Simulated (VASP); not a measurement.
# Which face does Pb expose?

Aim: compare the low-index faces of Pb at one level of theory.

Method: PBE; plane waves and PAW (Pb), in VASP 6.6.1.

Report form: the programs' logs are mostly left out.

### 1. The starting structure

The structure is cubic, space group Fm-3m (No. 225). The conventional cell has a = 4.950 Å, b = 4.950 Å, c = 4.950 Å, α = 90.00°, β = 90.00°, γ = 90.00°. Nearest to Pb lie 12 Pb at 3.50 Å.

### 2. The bulk reference, job relaxation, k-mesh 13×13×13

The bulk crystal is relaxed first, so that the slabs are cut at this functional's lattice.

INCAR

```
SYSTEM = Pb
PREC = Accurate
ENCUT = 420
EDIFF = 1E-06
NELM = 120
ISMEAR = 1
SIGMA = 0.15
LREAL = .FALSE.
ALGO = Normal
GGA = PE
NBANDS = 8
LORBIT = 11
LWAVE = .FALSE.
LCHARG = .FALSE.
KPAR = 4
IBRION = 2
NSW = 30
ISIF = 3
EDIFFG = -0.01
POTIM = 0.4
```

POSCAR

```
Pb
1.0
    0.0000000000      2.4750000000      2.4750000000
    2.4750000000      0.0000000000      2.4750000000
    2.4750000000      2.4750000000      0.0000000000
Pb
1
Direct
    0.0000000000      0.0000000000      0.0000000000
```

KPOINTS

```
Automatic mesh
0
Gamma
13 13 13
0 0 0
```

PAW data sets: Pb (PBE family, release 64).

Run with:

```console
> mpirun -np 4 vasp_std
```

Run time: 4.4 s. Hardware: 4 MPI ranks of Intel Xeon 6975P-C (Granite Rapids), shared host; peak memory 0.57 GiB.

The data set Pb keeps the semicore shell frozen, which is cheaper and a little less accurate. The run keeps the 48 symmetry operations of its start, so it cannot find a distortion of lower symmetry.

Relaxation path:

```
step  energy less that of the first step (eV)  largest force (eV/Å)  pressure (GPa)  volume (Å³)
   1                                   0.0000                0.0000            2.15        30.32
   2                                  -0.0095                0.0000            0.05        31.77
   3                                  -0.0095                0.0000            0.01        31.81
```

```
conventional cell, symmetrised  before  after  change
                         a (Å)   4.950  5.030  +1.6 %
                         b (Å)   4.950  5.030  +1.6 %
                         c (Å)   4.950  5.030  +1.6 %
              volume (Å³/atom)   30.32  31.81  +4.9 %
```

The relaxed structure:

```xyz
1
Lattice="0.0000 2.5149 2.5149 2.5149 0.0000 2.5149 2.5149 2.5149 0.0000" Properties=species:S:1:pos:R:3 pbc="T T T"
Pb    0.0000    0.0000    0.0000
```

This step gave:

```yaml
electronic_cycles: 19
electrons: 4
free_energy_toten: -3.570 eV
energy_at_zero_smearing: -3.570 eV
fermi_energy: 4.610 eV
labelled_metallic_from_the_levels_on_this_mesh: yes
```

The run ended after 3 ionic steps, 0.009 eV below its first step, once forces and stress met EDIFFG = -0.01.

Energy at zero smearing: -3.56979 eV.

### 3. The bulk reference, job self-consistent run, k-mesh 16×16×16

INCAR

```
SYSTEM = Pb
PREC = Normal
ENCUT = 320
EDIFF = 1E-06
NELM = 120
ISMEAR = 1
SIGMA = 0.15
LREAL = .FALSE.
ALGO = Fast
GGA = PE
NBANDS = 8
LORBIT = 11
LWAVE = .FALSE.
LCHARG = .FALSE.
KPAR = 4
```

POSCAR

```
Pb
1.0
    0.0000000000      2.5149397673      2.5149397673
    2.5149397673      0.0000000000      2.5149397673
    2.5149397673      2.5149397673      0.0000000000
Pb
1
Direct
    0.0000000000      0.0000000000      0.0000000000
```

KPOINTS

```
Automatic mesh
0
Gamma
16 16 16
0 0 0
```

Run with:

```console
> mpirun -np 4 vasp_std
```

Elapsed: 1.6 s, on 4 MPI ranks; peak memory 0.45 GiB.

Numbers from this step:

```yaml
electronic_cycles: 10
free_energy_toten: -3.573 eV
energy_at_zero_smearing: -3.573 eV
fermi_energy: 4.633 eV
```

Energy at zero smearing: -3.57309 eV.

The run ends at a pressure of -0.17 GPa.

### 4. Surface relaxation, 7 atoms, face Pb(111)

System of this step: Pb(111). The cell holds 7 atoms: 7 Pb. Its edges and angles: a = 3.557 Å, b = 3.557 Å, c = 32.424 Å, α = 90.0°, β = 90.0°, γ = 60.0°. It derives from Pb. 7 layers of fcc Pb, cut at this functional's lattice. Vacuum lies along c.

All atoms relax at the fixed cell.

INCAR

```
SYSTEM = Pb
PREC = Normal
ENCUT = 320
EDIFF = 1E-05
NELM = 120
ISMEAR = 1
SIGMA = 0.15
LREAL = .FALSE.
ALGO = Fast
GGA = PE
NBANDS = 21
LORBIT = 11
LWAVE = .FALSE.
LCHARG = .FALSE.
KPAR = 4
IBRION = 2
NSW = 40
ISIF = 2
EDIFFG = -0.03
POTIM = 0.4
MAXMIX = 40
```

POSCAR

```
Pb
1.0
    3.5566619275      0.0000000000      0.0000000000
    1.7783309637      3.0801595819      0.0000000000
    0.0000000000      0.0000000000     32.4240138198
Pb
7
Direct
    0.0000000000      0.0000000000      0.2313100400
    0.3333333300      0.3333333300      0.3208733600
    0.6666666700      0.6666666700      0.4104366800
    0.0000000000      0.0000000000      0.5000000000
    0.3333333300      0.3333333300      0.5895633200
    0.6666666700      0.6666666700      0.6791266400
    0.0000000000      0.0000000000      0.7686899600
```

KPOINTS

```
Automatic mesh
0
Gamma
12 12 1
0 0 0
```

Run with:

```console
> mpirun -np 4 vasp_std
```

The job ended after 37 s (4 MPI ranks; peak memory 0.88 GiB).

The run keeps the 12 symmetry operations of its start, so it cannot find a distortion of lower symmetry.

Step by step:

```
step  energy less that of the first step (eV)  largest force (eV/Å)
   1                                   0.0000                0.2236
   2                                  -0.0074                0.2088
   3                                  -0.0251                0.1594
   4                                  -0.0395                0.0573
   5                                  -0.0395                0.0568
   6                                  -0.0408                0.0475
   7                                  -0.0436                0.0331
   8                                  -0.0438                0.0552
   9                                  -0.0447                0.0281
```

The atoms that moved most (Å):

```
atom     dx     dy      dz  length
 Pb1  0.000  0.000   0.122   0.122
 Pb7  0.000  0.000  -0.122   0.122
 Pb6  0.000  0.000   0.061   0.061
 Pb2  0.000  0.000  -0.061   0.061
 Pb3  0.000  0.000  -0.049   0.049
 Pb5  0.000  0.000   0.049   0.049
```

Final coordinates:

```xyz
7
Lattice="3.5567 0.0000 0.0000 1.7783 3.0802 0.0000 0.0000 0.0000 32.4240" Properties=species:S:1:pos:R:3
Pb    0.0000    0.0000    7.6220
Pb    1.7783    1.0267   10.3432
Pb    3.5567    2.0534   13.2586
Pb    0.0000    0.0000   16.2120
Pb    1.7783    1.0267   19.1654
Pb    3.5567    2.0534   22.0809
Pb    0.0000    0.0000   24.8020
```

This step gave:

* electronic cycles: 71
* electrons: 28
* free energy (TOTEN): -24.59 eV
* energy at zero smearing: -24.59 eV
* Fermi energy: 1.552 eV

The run ended after 9 ionic steps, 0.045 eV below its first step, once the forces on the free atoms met EDIFFG = -0.03.

The program warns that the highest band is occupied in this run, so too few bands may distort its numbers.

(Continued.)

[Lines on the potential files, build, host, timing and source positions are cut from VASP's logs without a mark.]

[Logs are printed without paths, hosts, clocks, repeated set-up lines and the standing remarks that a program may print on its own settings, such as how far it seeks lower states.]

[Hosts, paths, dates, database ids (printed as entryN), source tags and the programs' standing remarks are cut or masked in the printed files.]

[Runs that stopped without an error message from VASP are left out.]

[In band tables of VASP the shares of atoms and orbitals are scaled to a sum of 1 inside the atoms' spheres.]
